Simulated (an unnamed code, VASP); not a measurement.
## InTe in two plane-wave programs

Wanted: the spread between two codes on one cell, functional and k mesh. The cell is taken from a series of runs on this material, whose earlier steps may have relaxed, scaled, displaced or heated it; both programs get it as it stands.

Calculated with the unnamed code; plane waves, with VASP 6.6.1 beside it; PBE.

### 1. The starting structure

The cell holds 4 atoms: 2 In and 2 Te. Its edges and angles: a = 4.559 Å, b = 4.559 Å, c = 34.500 Å, α = 90.0°, β = 90.0°, γ = 120.0°. Vacuum lies along c.

### 2. The unnamed code: zone-centre phonons, PBE

The unnamed code runs on its PAW soft_1 files.

Second derivatives magnify differences that forces hide, and they need a tight electronic threshold.

Input file input.yaml:

```yaml
crystal:
  lattice:
    - [4.5585689157, 0.0, 0.0]
    - [-2.2792844578, 3.9478364859, 0.0]
    - [0.0, 0.0, 34.500008]
  atoms:
    - { symbol: In, position: [0.3333333333, 0.6666666667, 0.3599461556] }
    - { symbol: In, position: [0.3333333333, 0.6666666667, 0.2777348559] }
    - { symbol: Te, position: [0.6666666667, 0.3333333333, 0.3972754056] }
    - { symbol: Te, position: [0.6666666667, 0.3333333333, 0.2404056059] }
  periodic: [true, true, false]
kpoints:
  mp_grid: { grid: [9, 9, 1] }
hamiltonian:
  xc: pbe
  pseudopotentials: { kind: paw, paw: { folder: soft_1 } }
scf:
  occupations: { method: fixed }
output:
  eigenvalues: true
phonons:
  method: dfpt
```

Command:

```bash
$ dft run input.yaml --threads 4 --pin off --max-ram 16384MiB --backend cpu --events-out ev --progress --plain --runs-dir out
```

Numbers of over 12 decimals in the logs are rounded to 6 here.

The log of the run:

```text
Warning: crystal.symmetry: narrowed to the stabiliser of the run's FFT grids — unitary ops 12 → 6. A phonons.method: dfpt run fills in the rows of the dynamical matrix that it does not solve by its symmetry operations, which is exact only for operations that map its FFT grids onto themselves: filled in by any other, the frequencies could depend on the order in which like atoms are typed, or, by more than the grids' own error, on where the crystal sits among the grids' points. Excluded: 6 operations. The run can therefore solve more perturbations, solve them on more k-points, or both, and cost more. [rest of the remark cut]
Engine: dft, x86_64-unknown-linux-gnu
Pseudopotentials: kind: paw
Pseudopotential: In, paw, valence charge 13, recommended cutoff 420 eV (normal), soft_1/In.paw
Pseudopotential: Te, paw, valence charge 16, recommended cutoff 420 eV (normal), soft_1/Te.paw
Functional definition: PBE
  parameter kappa = 0.804
  parameter beta = 0.066725
  exchange = pbe_x(kappa = kappa, mu = beta*pi^2/3)
  correlation = pbe_c(beta = beta)
Crystal: 4 atoms, lattice volume = 620.879 Å³
Basis set: ecut = 420 eV, 12193 PW (Γ), exchange–correlation on 64×64×480 points (8 copies of the dense FFT grid, shifted against one another)
Bands: 35, of which v1, the nominal top of the filled ones, is band 29 counted from 1 (28 counted from 0)
Symmetry: 12 space group operations
k-points: 25 of 81 (irreducible under 2 space group operations, time reversal used)
Non-local potential: In, projectors of the file, l = 0: 2, l = 1: 2, l = 2: 2, l = 3: 1
Non-local potential: Te, projectors of the file, l = 0: 2, l = 1: 2, l = 2: 2, l = 3: 1
PAW form: soft (Blöchl's): semilocal exchange-correlation on the pseudo side does not see the compensation charge
PAW one-centre angular grid: In, 590 points (default); XC on 64 Gauss nodes
PAW one-centre angular grid: Te, 590 points (default); XC on 64 Gauss nodes
Initial density: superposition of atomic densities (neutral atoms: chi_scale 0, normalization atom)
Initial wavefunctions: pseudopotential atomic-orbital guess
Functional: x = pbe(κ = 0.804, μ = 0.219515), c = pbe(β = 0.066725)
iter 1 solved again at ethr=1.73e-3 eV; its pass at ethr=3.10e-3 eV (dr2=1.01e0 eV) is discarded
SCF iter   1: F=—  HF=-25157.412815 eV  |F-HF|=—  |Δ(HF+E_count)|=         —  Δρ=9.85e-3  dr2=1.00e0  ethr=1.73e-3  ⟨swp⟩=1.2  Hψ=4688  notcnv=0  defer=93
preconditioner: auto → Resta (q_TF=auto, 1.838 Å⁻¹)  ε∞=1.5  [insulator: Δε(μ)=0.826 eV  Ē_g=12.687 eV  n_scr=86 (ndim 8)  ℏωp=9.2 eV  f_vac=0.724  ε∞_Penn≈1.5  vacuum switching on, ρ_ref=1.2e-2 e/Å³]
SCF iter   2: F=—  HF=-25157.240225 eV  |F-HF|=—  |Δ(HF+E_count)|=   1.73e-1  Δρ=5.31e-3  dr2=2.69e-1  ethr=1.73e-3  ⟨swp⟩=4.1  Hψ=1614  notcnv=0  defer=100
SCF iter   3: F=—  HF=-25157.239868 eV  |F-HF|=—  |Δ(HF+E_count)|=   3.57e-4  Δρ=2.80e-3  dr2=1.57e-1  ethr=4.63e-4  ⟨swp⟩=4.2  Hψ=1750  notcnv=0  defer=100
SCF iter   4: F=—  HF=-25157.219139 eV  |F-HF|=—  |Δ(HF+E_count)|=   2.07e-2  Δρ=9.37e-4  dr2=5.75e-3  ethr=2.70e-4  ⟨swp⟩=3.3  Hψ=1273  notcnv=0  defer=100
SCF iter   5: F=—  HF=-25157.220543 eV  |F-HF|=—  |Δ(HF+E_count)|=   1.40e-3  Δρ=2.33e-4  dr2=2.67e-4  ethr=9.91e-6  ⟨swp⟩=4.0  Hψ=1875  notcnv=0  defer=100
SCF iter   6: F=—  HF=-25157.220691 eV  |F-HF|=—  |Δ(HF+E_count)|=   1.49e-4  Δρ=5.93e-5  dr2=2.32e-5  ethr=4.60e-7  ⟨swp⟩=3.5  Hψ=2009  notcnv=0  defer=100
SCF iter   7: F=—  HF=-25157.220704 eV  |F-HF|=—  |Δ(HF+E_count)|=   1.25e-5  Δρ=1.78e-5  dr2=2.84e-6  ethr=4.01e-8  ⟨swp⟩=2.3  Hψ=1414  notcnv=0  defer=100
SCF iter   8: F=—  HF=-25157.220796 eV  |F-HF|=—  |Δ(HF+E_count)|=   9.19e-5  Δρ=5.03e-6  dr2=1.26e-7  ethr=4.90e-9  ⟨swp⟩=3.1  Hψ=1750  notcnv=0  defer=100
SCF iter   9: F=—  HF=-25157.220796 eV  |F-HF|=—  |Δ(HF+E_count)|=   6.99e-8  Δρ=9.98e-7  dr2=7.43e-9  ethr=2.17e-10  ⟨swp⟩=3.0  Hψ=1815  notcnv=0  defer=100
SCF iter  10: F=—  HF=-25157.220796 eV  |F-HF|=—  |Δ(HF+E_count)|=   2.24e-9  Δρ=2.12e-7  dr2=1.71e-10  ethr=1.28e-11  ⟨swp⟩=2.5  Hψ=1663  notcnv=0  defer=100
SCF iter  11: F=-25157.220796 eV  HF=-25157.220796 eV  |F-HF|=1.24e-10  |Δ(HF+E_count)|=  1.31e-10  Δρ=8.16e-8  dr2=4.82e-11  ethr=1.00e-12  ⟨swp⟩=28.0  Hψ=8891  notcnv=0
SCF 1 converged in 11 iterations: F = -25157.220796 eV  dr2 = 4.82e-11
  greatest PAW one-centre occupation: 0.998 electrons in one spin orbital (limit 2), on the Te atom at site 2 (counted from 0), in its partial waves of l = 2
DFPT response loops at Γ: preconditioner auto → none (the input reference at scf.mixing.eps_inf says where Resta's filter doesn't serve); β = 0.50; Broyden in place of MSR1
SCF converged after 11 iterations
Free energy (F): -25157.220796 eV
Harris-Foulkes:  -25157.220796 eV  (|F-HF|=1.24e-10)
Internal energy: -25157.220796 eV  (E = F + TS)
E sigma→0 (E₀):  -25157.220796 eV
Fermi energy:    -5.306723 eV
--- Per-component energies (eV) ---
  E_band       = -1387.980625
  E_kinetic    = 775.986360
  E_local      = -108031.633169  (includes V_loc(G=0)·N_el)
  E_nonlocal   = 785.877168
  E_hartree    = 53403.544847
  E_xc         = -527.896834
  E_vxc        = -378.472780  (∫ρ·V_xc dr)
  E_paw        = -17761.172000  (= ΣΔE_a)
  E_vpaw       = -1346.827812  (= ΣTr[D̂ρ^β])
  E_aug_tail   = 0.000482  (compensation charges beyond the density's cutoff)
  E_ewald      = 46198.072349
  E_smearing   = -0.000000  (= −TS)
  E_closure    = 0.000000  (closes the sum)
  Σ components = -25157.220796   (vs F -25157.220796, Δ=0.00e0)
--- Band table (eV; the first three rows and the last of 25) ---
  k-point 0: bands = [... 25 lower, -6.1467, -6.0250, -6.0250, -5.4012, -4.5937, -3.6012, -2.0259, -2.0259, ... 2 higher]
  k-point 1: bands = [... 25 lower, -6.5085, -6.2828, -6.1426, -5.3067, -4.0494, -3.1744, -2.2603, -1.8526 (-1.8526°), ... 2 higher]
  k-point 2: bands = [... 25 lower, -6.8548, -6.5818, -6.4071, -5.4523, -3.6320, -3.1835, -1.8155, -1.5225 (-1.5225°), ... 2 higher]
  k-point 24: bands = [... 25 lower, -7.4851, -7.3363, -6.6328, -5.9604, -3.2434, -2.5732, -1.9799, -1.3019, ... 2 higher]
  ° read free of the cell's end (the report's vacuum.weakly_bound_levels)
--- Phonons (Γ-DFPT): 8 representative perturbations + reference, on 25 of 81 k-points (Σ response iterations 32) ---
  ASR residual: 1.024e-4 → 0.000e0 eV/Å²; symmetrization residual: 3.890e-5 eV/Å²
  The last average, over the group as it would stand without the narrowing to the FFT grids, took up to 8.039e-6 eV/Å² of the zone centre's force constants
  ASR residual per site (eV/Å²): 1.02e-4 1.02e-4 1.02e-4 8.61e-5
  Γ frequencies (cm⁻¹): 0.00 0.00 0.00 30.82 30.82 74.82 122.01 122.01 126.86 126.86 138.12 182.24
  non-analytic LO–TO correction: not included (Born effective charges unavailable; polar crystals: no LO–TO splitting at Γ)
```

Run time: 93 s. Hardware: 4 threads of Intel Xeon Platinum 8488C (Sapphire Rapids), shared host; peak memory 2.4 GiB.

(Continued in part 2 of 3.)

[Lines on the potential files, build, host, timing and source positions are cut from VASP's logs without a mark.]

[Logs are printed without paths, hosts, clocks, repeated set-up lines and the standing remarks that a program may print on its own settings, such as how far it seeks lower states.]

[Hosts, paths, dates, database ids (printed as entryN), source tags and the programs' standing remarks are cut or masked in the printed files.]

[VASP runs that did not converge can be left out without a line of their own.]
